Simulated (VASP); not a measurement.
Set up this calculation in VASP 6.6.1, as the native input.

```
Task                   : single point
Functional             : PBE
Potentials or basis    : VASP PAW PBE potentials, release 64 (Mg, Sn_d, O)
Cutoff                 : 520 eV
k mesh                 : 4 × 4 × 2
Occupations            : gaussian, width 0.05 eV
Spin                   : no spin polarisation
Further INCAR settings : PREC = Normal; LREAL = Auto; ALGO = Fast; EDIFF = 1e-05
```

The structure of MgSnO2 lies in POSCAR:

```
MgSnO2
1.0
    3.9599900000      0.0000000000      0.0000000000
    0.0000000000      3.9599900000      0.0000000000
    0.0000000000      0.0000000000      9.2548000000
Mg Sn O
2 2 4
Direct
    0.0000000000      0.5000000000      0.4833790000
    0.5000000000      0.0000000000      0.5166210000
    0.0000000000      0.5000000000      0.1227770000
    0.5000000000      0.0000000000      0.8772230000
    0.5000000000      0.5000000000      0.5000000000
    0.0000000000      0.0000000000      0.5000000000
    0.5000000000      0.5000000000      0.0000000000
    0.0000000000      0.0000000000      0.0000000000
```

The cell was built by a generator and needn't be a form met in nature.

The input as run:

INCAR

```
PREC = Normal
ENCUT = 520
EDIFF = 1E-5
ISMEAR = 0
SIGMA = 0.05
LREAL = Auto
LASPH = T
NELM = 80
ALGO = Fast
ISIF = 2
LWAVE = F
LCHARG = F
GGA = PE
```

KPOINTS

```
regular mesh
0
Gamma
  4 4 2
```

Potentials or basis: VASP PAW PBE potentials, release 64 (Mg, Sn_d, O).

Launch:

```bash
$ cat potpaw_PBE.64/Mg/POTCAR potpaw_PBE.64/Sn_d/POTCAR potpaw_PBE.64/O/POTCAR > POTCAR
$ mpirun -np 1 vasp_std > vasp.out
```

Results of the run:

| Property | Result |
| --- | --- |
| Pressure | 0.0 GPa |
| Largest force | 0.017 eV/Å |
| Band gap on the k mesh | 1.85 eV, direct |

Caveat: spin-orbit coupling is left out, which moves the levels of the heavy elements.

Run time: 26 s on 1 thread of Intel(R) Xeon(R) Platinum 8488C (Sapphire Rapids) (shared host), peak memory 0.18 GiB.

Checking the settings:

The output of the VASP run above holds a warning:

```
You have a (more or less) 'small supercell' and for smaller cells
it is recommended to use the reciprocal-space projection scheme!
The real-space optimization is not efficient for small cells and it
is also less accurate ...
Therefore, set LREAL=.FALSE. in the INCAR file.
```

LREAL = Auto evaluates the projectors on a real-space grid. That approximation is meant to save time in large cells, and LREAL = .FALSE. avoids its error.

So the calculation was run again with this line in the INCAR, all else as before:

```
LREAL = .FALSE.
```

The warning no longer appears.

|  | first run | second run |
| --- | --- | --- |
| gap on the k mesh (eV) | 1.85 | 1.85 |
| largest force on an atom (eV/Å) | 0.017 | 0.003 |

Here the changes are small in absolute terms, which could only be known by checking.

Both runs used VASP 6.6.1, the later one in a build with local bug fixes. The second took 29 s on one core of an Intel Xeon 6975P-C, on a shared host.
